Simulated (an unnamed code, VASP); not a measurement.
# Cross-check of Li between VASP and the unnamed code, part 2 of 2

Wanted: the spread between two codes on one cell, functional and k mesh. Of the first pair: The structure shown is the start of the unnamed-code relaxation below; VASP solves that cell, so the two are compared at the walk's first step.

VASP 6.6.1 and the unnamed code.

So far. Step 4 (Comparison): The forces differ by 0.8 meV/Å r.m.s., which is 1.6 % of the r.m.s. force of 0.049 eV/Å (both taken over all components). Where the cell holds vacuum, a pressure given here is an average over it and none of the material.

### 5. VASP: zone-centre phonons, PBE, pair 2

Level of this step: PBE; plane waves and PAW (Li_sv) (VASP).

Second derivatives magnify differences that forces hide, and they need a tight electronic threshold.

INCAR reads:

```
SYSTEM = Li
PREC = Accurate
ENCUT = 750
EDIFF = 1E-08
NELM = 120
ISMEAR = 1
SIGMA = 0.15
LREAL = .FALSE.
ALGO = Normal
GGA = PE
NBANDS = 10
LORBIT = 11
LWAVE = .FALSE.
LCHARG = .FALSE.
ISIF = 2
LDIPOL = .TRUE.
IDIPOL = 3
DIPOL = 0.5 0.5 0.266
LVHAR = .TRUE.
IBRION = 8
LASPH = .TRUE.
GGA_COMPAT = .FALSE.
NELMDL = -8
KPAR = 2
```

POSCAR reads:

```
Li
1.0
    1.6355579843      2.5630853820      0.0000000000
   -1.6355579843      2.5630853820      0.0000000000
    0.0000000000      0.0000000000     33.6711858045
Li
3
Direct
    0.0000000000      0.0000000000      0.1962719329
    0.5000000000      0.5000000000      0.2663346950
    0.0000000000      0.0000000000      0.3363974571
```

KPOINTS reads:

```
Automatic mesh
0
Gamma
12 12 1
0 0 0
```

The projector-augmented-wave data sets are Li_sv (PBE family, release 64).

On the command line:

```sh
mpirun -np 2 vasp_std
```

Numbers of over 12 decimals in the logs are rounded to 6 here.

Output:

```text
[... set-up lines as in an earlier step ...]
 entering main loop
       N       E                     dE             d eps       ncg     rms          rms(c)
DAV:   1     0.244990349297E+02    0.24499E+02   -0.54284E+03   892   0.788E+02
DAV:   2     0.275579235517E+01   -0.21743E+02   -0.20356E+02  1280   0.130E+02
DAV:   3    -0.457286223706E+01   -0.73287E+01   -0.72864E+01  1630   0.525E+01
DAV:   4    -0.583314568084E+01   -0.12603E+01   -0.12473E+01  1314   0.290E+01
[...]
DAV:  25    -0.520401351521E+01   -0.84887E-07   -0.11236E-09   984   0.116E-04    0.132E-05
DAV:  26    -0.520401354777E+01   -0.32560E-07   -0.62261E-10   834   0.602E-05    0.515E-06
DAV:  27    -0.520401355155E+01   -0.37819E-08    0.28427E-11   936   0.268E-05
   1 F= -.52040136E+01 E0= -.52046869E+01  d E =0.202001E-02
 Linear response reoptimize wavefunctions to high precision
DAV:   1    -0.520401355285E+01   -0.12946E-08    0.94910E-11  1060   0.158E-05
DAV:   2    -0.520401355283E+01    0.20009E-10    0.11236E-10   890   0.483E-06
 Linear response DOF=           6
 Linear response progress:
[...]
RMM:  16    -0.189358541904E+00    0.68809E-07   -0.11569E-07  2033   0.321E-05    0.120E-06
RMM:  17    -0.189358522310E+00    0.19594E-07   -0.98227E-08  1969   0.220E-05    0.518E-07
RMM:  18    -0.189358526373E+00   -0.40632E-08   -0.56486E-08  1736   0.161E-05    0.386E-07
 first order change of Fermi-energy  -0.29322E-03
 force on displaced ion       2 direction 2 :   0.000   0.047   0.000
 Linear response progress:
  Degree of freedom:   6/  6
       N       E                     dE             d eps       ncg     rms          rms(c)
RMM:   1    -0.203128538775E+00   -0.20313E+00    0.12699E+00  1442   0.137E+01
RMM:   2    -0.203477167001E+00   -0.34863E-03   -0.82761E-02  1854   0.134E+00    0.144E-01
RMM:   3    -0.202948169890E+00    0.52900E-03    0.87825E-02  2119   0.715E-01    0.328E-01
RMM:   4    -0.193493029219E+00    0.94551E-02   -0.22091E-03  1750   0.358E-01    0.264E-02
[...]
RMM:  27    -0.193483813179E+00   -0.76676E-06   -0.23796E-05  2199   0.985E-03    0.897E-05
RMM:  28    -0.193484197611E+00   -0.38443E-06   -0.22747E-05  2329   0.961E-03    0.895E-05
RMM:  29    -0.193484196849E+00    0.76249E-09   -0.21885E-05  2205   0.941E-03    0.107E-04
 first order change of Fermi-energy   0.32721E-01
 force on displaced ion       2 direction 3 :   0.000  -0.000  -1.537
 Linear response finished
```

From OUTCAR (step 5):

```text
  Total       -0.0483126     -0.0479896     -0.0495280      0.0000000      0.0000000      0.0000000
  in kB       -0.2741914     -0.2723583     -0.2810893      0.0000000      0.0000000      0.0000000
  external PRESSURE =      -0.2758797 kB  Pullay stress =       0.0000000 kB

 POSITION                                       TOTAL-FORCE (eV/Angst)
 -----------------------------------------------------------------------------------
      0.00000      0.00000      6.60871         0.000000      0.000000     -0.000249
      0.00000      2.56309      8.96781         0.000000      0.000000      0.000000
      0.00000      0.00000     11.32690         0.000000     -0.000000      0.000249
 -----------------------------------------------------------------------------------
    total drift:                               -0.000000      0.000000      0.000001

[... 1 part as in an earlier step ...]

[... 1 further part left out ...]
```

### 6. The unnamed code: zone-centre phonons, PBE, pair 2

The same cell, functional, mesh and smearing now go to the unnamed code, which takes its cutoff from its data sets.

The cell is taken from a series of runs on this material, whose earlier steps may have relaxed, scaled, displaced or heated it; both programs get it as it stands.

input.yaml reads:

```yaml
crystal:
  lattice:
    - [1.6355579843, 2.563085382, 0.0]
    - [-1.6355579843, 2.563085382, 0.0]
    - [0.0, 0.0, 33.6711858045]
  atoms:
    - { symbol: Li, position: [0.0, 0.0, 0.1962719329] }
    - { symbol: Li, position: [0.5, 0.5, 0.266334695] }
    - { symbol: Li, position: [0.0, 0.0, 0.3363974571] }
  periodic: [true, true, false]
kpoints:
  mp_grid: { grid: [12, 12, 1] }
hamiltonian:
  xc: pbe
scf:
  occupations: { method: methfessel_paxton, width: 0.15 }
output:
  eigenvalues: true
phonons:
  method: dfpt
```

On the command line:

```sh
dft run input.yaml --threads 8 --pin off --max-ram 14336MiB --backend cpu --events-out ev --progress --plain --runs-dir out
```

Output:

```text
[...]
ASR residual: 1.626e-5 → 0.000e0 eV/Å²; symmetrization residual: 4.549e-7 eV/Å²
  The last average, over the group as it would stand without the narrowing to the FFT grids, took up to 4.444e-7 eV/Å² of the zone centre's force constants
  ASR residual per site (eV/Å²): 1.11e-5 1.63e-5 8.14e-6
  Γ frequencies (cm⁻¹): -62.56 -37.59 0.00 0.00 0.00 107.69 182.48 185.43 303.93
  non-analytic LO–TO correction: not included (Born effective charges unavailable; polar crystals: no LO–TO splitting at Γ)
[key lines of the parts left out:]
SCF converged after 7 iterations
Free energy (F): -613.549119 eV
Fermi energy:    -3.350075 eV
```

It took 8.8 s on 8 threads of Intel Xeon Platinum 8488C (Sapphire Rapids), shared host; peak memory 0.92 GiB.

### 7. Differences

What differs besides the data sets and the points named for the pairs above, as far as they apply: the cutoff is 420 eV in the unnamed code and 750 eV in VASP. Total energies have different zeros and are not compared.

Both answers:

```
                                              quantity  unnamed  VASP  difference
optical mode 1 (imaginary, printed as negative) (cm⁻¹)   -62.6  -51.3       -11.3
optical mode 2 (imaginary, printed as negative) (cm⁻¹)   -37.6  -11.8       -25.8
                                 optical mode 3 (cm⁻¹)   107.7  118.8     -9.38 %
                                 optical mode 4 (cm⁻¹)   182.5  183.3     -0.44 %
                                 optical mode 5 (cm⁻¹)   185.4  192.8     -3.83 %
                                 optical mode 6 (cm⁻¹)   303.9  307.8     -1.26 %
```

Modes are paired by rising frequency, not by their patterns, so a pair may set unlike modes beside each other; they are those without the splitting of longitudinal modes. Where the cell holds vacuum, a pressure given here is an average over it and none of the material.

### 8. VASP: zone-centre phonons, PBE, pair 3

Second derivatives magnify differences that forces hide, and they need a tight electronic threshold.

INCAR is that of step 5.

POSCAR reads:

```
Li
1.0
    1.5563467542      2.6965312250      0.0000000000
   -1.5563467542      2.6965312250      0.0000000000
    0.0000000000      0.0000000000     33.6711858045
Li
3
Direct
    0.0555997653      0.0555997653      0.1964789168
    0.3888004694      0.3888004694      0.2663346950
    0.0555997653      0.0555997653      0.3361904732
```

KPOINTS reads:

```
Automatic mesh
0
Gamma
14 14 1
0 0 0
```

On the command line:

```sh
mpirun -np 2 vasp_std
```

Output:

```text
[... set-up lines as in an earlier step ...]
 entering main loop
       N       E                     dE             d eps       ncg     rms          rms(c)
DAV:   1     0.252791400400E+02    0.25279E+02   -0.53785E+03  1164   0.782E+02
DAV:   2     0.274510073277E+01   -0.22534E+02   -0.21171E+02  1658   0.131E+02
DAV:   3    -0.469935156019E+01   -0.74445E+01   -0.74147E+01  2216   0.526E+01
DAV:   4    -0.583609624538E+01   -0.11367E+01   -0.11340E+01  1698   0.293E+01
[...]
DAV:  28    -0.521370766709E+01   -0.20714E-07   -0.36867E-10  1162   0.813E-05    0.127E-05
DAV:  29    -0.521370767738E+01   -0.10293E-07   -0.98617E-11  1330   0.552E-05    0.614E-06
DAV:  30    -0.521370767877E+01   -0.13847E-08    0.10754E-10  1138   0.168E-05
   1 F= -.52137077E+01 E0= -.52125884E+01  d E =-.335798E-02
 Linear response reoptimize wavefunctions to high precision
DAV:   1    -0.521370767997E+01   -0.12044E-08    0.11514E-10  1206   0.113E-05
DAV:   2    -0.521370767996E+01    0.10004E-10    0.11979E-10  1128   0.591E-06
 Linear response DOF=           6
 Linear response progress:
[...]
RMM:  22    -0.189415946659E+00    0.11245E-07   -0.92902E-09  2316   0.103E-05    0.133E-06
RMM:  23    -0.189415918255E+00    0.28404E-07   -0.10555E-08  2326   0.104E-05    0.146E-07
RMM:  24    -0.189415916675E+00    0.15798E-08   -0.45665E-09  1989   0.905E-06    0.208E-07
 first order change of Fermi-energy  -0.44489E-03
 force on displaced ion       2 direction 2 :   0.000  -0.268   0.000
 Linear response progress:
  Degree of freedom:   6/  6
       N       E                     dE             d eps       ncg     rms          rms(c)
RMM:   1    -0.202800209773E+00   -0.20280E+00    0.12008E+00  1887   0.135E+01
RMM:   2    -0.203210944767E+00   -0.41073E-03   -0.82931E-02  2483   0.135E+00    0.143E-01
RMM:   3    -0.202171449219E+00    0.10395E-02    0.91668E-02  2843   0.710E-01    0.329E-01
RMM:   4    -0.193338926541E+00    0.88325E-02   -0.23530E-03  2329   0.365E-01    0.274E-02
[...]
RMM:  24    -0.193323382593E+00   -0.36484E-06    0.36224E-05  3034   0.101E-02    0.482E-05
RMM:  25    -0.193323511648E+00   -0.12906E-06    0.35723E-05  3008   0.988E-03    0.596E-05
RMM:  26    -0.193324070556E+00   -0.55891E-06    0.35055E-05  2900   0.966E-03    0.545E-05
 first order change of Fermi-energy   0.32741E-01
 force on displaced ion       2 direction 3 :   0.000  -0.001  -1.492
 Linear response finished
```

Parts of OUTCAR (step 8):

```text
  Total       -0.0479091     -0.0489911     -0.0500921      0.0000000      0.0000000      0.0000000
  in kB       -0.2715992     -0.2777330     -0.2839745      0.0000000      0.0000000      0.0000000
  external PRESSURE =      -0.2777689 kB  Pullay stress =       0.0000000 kB

 POSITION                                       TOTAL-FORCE (eV/Angst)
 -----------------------------------------------------------------------------------
      0.00000      0.29985      6.61568         0.000000      0.000218      0.000470
      0.00000      2.09683      8.96781         0.000000     -0.000435      0.000000
      0.00000      0.29985     11.31993         0.000000      0.000218     -0.000470
 -----------------------------------------------------------------------------------
    total drift:                               -0.000000      0.000467      0.000000

[... 2 further parts left out ...]
```

### 9. The unnamed code: zone-centre phonons, PBE, pair 3

The same cell, functional, mesh and smearing now go to the unnamed code, which takes its cutoff from its data sets.

The cell is taken from a series of runs on this material, whose earlier steps may have relaxed, scaled, displaced or heated it; both programs get it as it stands.

input.yaml, the sections that differ from step 6:

```yaml
crystal:
  lattice:
    - [1.5563467542, 2.696531225, 0.0]
    - [-1.5563467542, 2.696531225, 0.0]
    - [0.0, 0.0, 33.6711858045]
  atoms:
    - { symbol: Li, position: [0.0555997653, 0.0555997653, 0.1964789168] }
    - { symbol: Li, position: [0.3888004694, 0.3888004694, 0.266334695] }
    - { symbol: Li, position: [0.0555997653, 0.0555997653, 0.3361904732] }
  periodic: [true, true, false]
kpoints:
  mp_grid: { grid: [14, 14, 1] }
# hamiltonian, scf, output, phonons: as in step 6
```

On the command line:

```sh
dft run input.yaml --threads 8 --pin off --max-ram 14336MiB --backend cpu --events-out ev --progress --plain --runs-dir out
```

Output:

```text
[...]
Crystal: 3 atoms, lattice volume = 282.618 Å³
Basis set: ecut = 420 eV, 5465 PW (Γ), exchange–correlation on 48×48×480 points (8 copies of the dense FFT grid, shifted against one another)
Bands: 9, of which v1, the nominal top of the filled ones, is band 5 counted from 1 (4 counted from 0)
Symmetry: 4 space group operations
[...]
Internal energy: -613.555414 eV  (E = F + TS)
E sigma→0 (E₀):  -613.557954 eV
Entropy (-TS):   -0.003386 eV (-1.129 meV/atom)
Fermi energy:    -3.319875 eV
[...]
--- Band table (eV; the first three rows and the last of 57) ---
[...]
ASR residual: 9.176e-6 → 0.000e0 eV/Å²; symmetrization residual: 6.988e-7 eV/Å²
[...]
ASR residual per site (eV/Å²): 7.47e-6 9.18e-6 4.10e-6
  Γ frequencies (cm⁻¹): 0.00 0.00 0.00 75.51 75.63 122.29 122.56 169.75 301.62
[...]
[key lines of the parts left out:]
SCF converged after 8 iterations
Free energy (F): -613.558800 eV
```

It took 13 s on 8 threads of Intel Xeon Platinum 8488C (Sapphire Rapids), shared host; peak memory 0.98 GiB.

### 10. Comparison

The two programs side by side:

```
             quantity  unnamed  VASP  difference
optical mode 1 (cm⁻¹)    75.5   66.9    +12.89 %
optical mode 2 (cm⁻¹)    75.6   71.9     +5.17 %
optical mode 3 (cm⁻¹)   122.3  120.8     +1.23 %
optical mode 4 (cm⁻¹)   122.6  123.4     -0.69 %
optical mode 5 (cm⁻¹)   169.8  170.3     -0.34 %
optical mode 6 (cm⁻¹)   301.6  304.1     -0.83 %
```

Modes are paired by rising frequency, not by their patterns, so a pair may set unlike modes beside each other; they are those without the splitting of longitudinal modes. Where the cell holds vacuum, a pressure given here is an average over it and none of the material.

### 11. Summary of results

```json
{"r.m.s. force difference (single point, PBE, start cell)": "0.76 meV/Å", "r.m.s. difference of the optical zone-centre modes, each program's sorted by frequency (zone-centre phonons, PBE, pair 2)": "13 cm⁻¹", "difference in optical mode 3 (zone-centre phonons, PBE, pair 2)": "-9.4 %", "r.m.s. difference of the optical zone-centre modes, each program's sorted by frequency (zone-centre phonons, PBE, pair 3)": "4.0 cm⁻¹", "difference in optical mode 1 (zone-centre phonons, PBE, pair 3)": "+12.9 %"}
```

The r.m.s. force difference is 0.76 meV/Å (single point, PBE, start cell), within the 12 meV/Å picked in this series as the mark of a large difference. Among the rows given in per cent, the largest difference of the zone-centre phonons, PBE, pair 2 pair is in optical mode 3, -9.4 %. What causes the difference of the zone-centre phonons, PBE, pair 2 pair stays open here. Among the rows given in per cent, the largest difference of the zone-centre phonons, PBE, pair 3 pair is in optical mode 1, +12.9 %. What causes the difference of the zone-centre phonons, PBE, pair 3 pair stays open here. 4 further pairs of this series are not shown here. Such differences can come from data sets, numerical settings and the points named under the comparisons, not from the functional's error against experiment.

### Rerun: the dipole correction in a response run

The input of VASP's phonon run in step 8 combines linear response (IBRION = 8) with the dipole correction (LDIPOL). VASP doesn't warn of that, but in this version the combination can spoil the modes that move atoms along the normal. The modes show it: a free slab can be moved in any direction at no cost, so three of them must be zero, yet only two lie within 10 cm⁻¹ of zero.

The rerun leaves the dipole correction out. Changes to INCAR:

```diff
-LDIPOL = .TRUE.
-IDIPOL = 3
-DIPOL = 0.5 0.5 0.266
-LVHAR = .TRUE.
-KPAR = 2
+KPAR = 8
```

KPAR shares the k points among the ranks. The runs side by side:

| run | LDIPOL |
| --- | --- |
| first run | on |
| rerun | off |
| finite displacements | on |

The modes in cm⁻¹, with imaginary ones negative and each column sorted, so that a row need not be the same vibration throughout:

| no. | first run | rerun | finite displacements | unnamed code, unchanged |
| --- | --- | --- | --- | --- |
| 1 | -13.0 | -2.5 | -1.8 | 0.0 |
| 2 | -2.3 | -2.4 | -1.2 | 0.0 |
| 3 | -2.3 | -2.2 | -1.1 | 0.0 |
| 4 | 66.9 | 66.7 | 70.6 | 75.5 |
| 5 | 71.9 | 72.1 | 72.7 | 75.6 |
| 6 | 120.8 | 120.7 | 121.0 | 122.3 |
| 7 | 123.4 | 123.5 | 123.5 | 122.6 |
| 8 | 170.3 | 170.5 | 169.7 | 169.8 |
| 9 | 304.1 | 300.9 | 301.1 | 301.6 |

Finite displacements (IBRION = 6) are an independent check, and do work with the dipole correction. Row by row, the rerun and that check differ by at most 3.9 cm⁻¹. The first run was on 2 MPI ranks of Intel Xeon Platinum 8559C (Emerald Rapids), shared host. The new runs used another build of VASP 6.6.1, on 8 MPI ranks of AMD EPYC (Zen 4) in a virtual machine, shared host.

The same test was made on these other runs of the study (modes are numbered from the lowest):

| run | quantity | first | rerun |
| --- | --- | --- | --- |
| PBE phonon run, 12×12×1 mesh (step 5) | mode 2 (cm⁻¹) | -11.8 | -7.1 |
|  | mode 3 (cm⁻¹) | -7.3 | -0.1 |

Row by row, the first run and the rerun differ most at no. 1 (-13.0 against -2.5 cm⁻¹). Row by row, the rerun and the unnamed code differ most at no. 4 (66.7 against 75.5 cm⁻¹).

The new values don't simply replace the first ones:

- PBE phonon run, 12×12×1 mesh (step 5). Row by row, its rerun and a check by finite displacements differ most at no. 2 (-7.1 against -28.1 cm⁻¹) and no. 6 (118.8 against 112.3 cm⁻¹). Those frequencies stay in doubt.

[Lines on the potential files, build, host, timing and source positions are cut from VASP's logs without a mark.]

[Logs are printed without paths, hosts, clocks, repeated set-up lines and the standing remarks that a program may print on its own settings, such as how far it seeks lower states.]

[Hosts, paths, dates, database ids (printed as entryN), source tags and the programs' standing remarks are cut or masked in the printed files.]

[VASP runs that did not converge can be left out without a line of their own.]
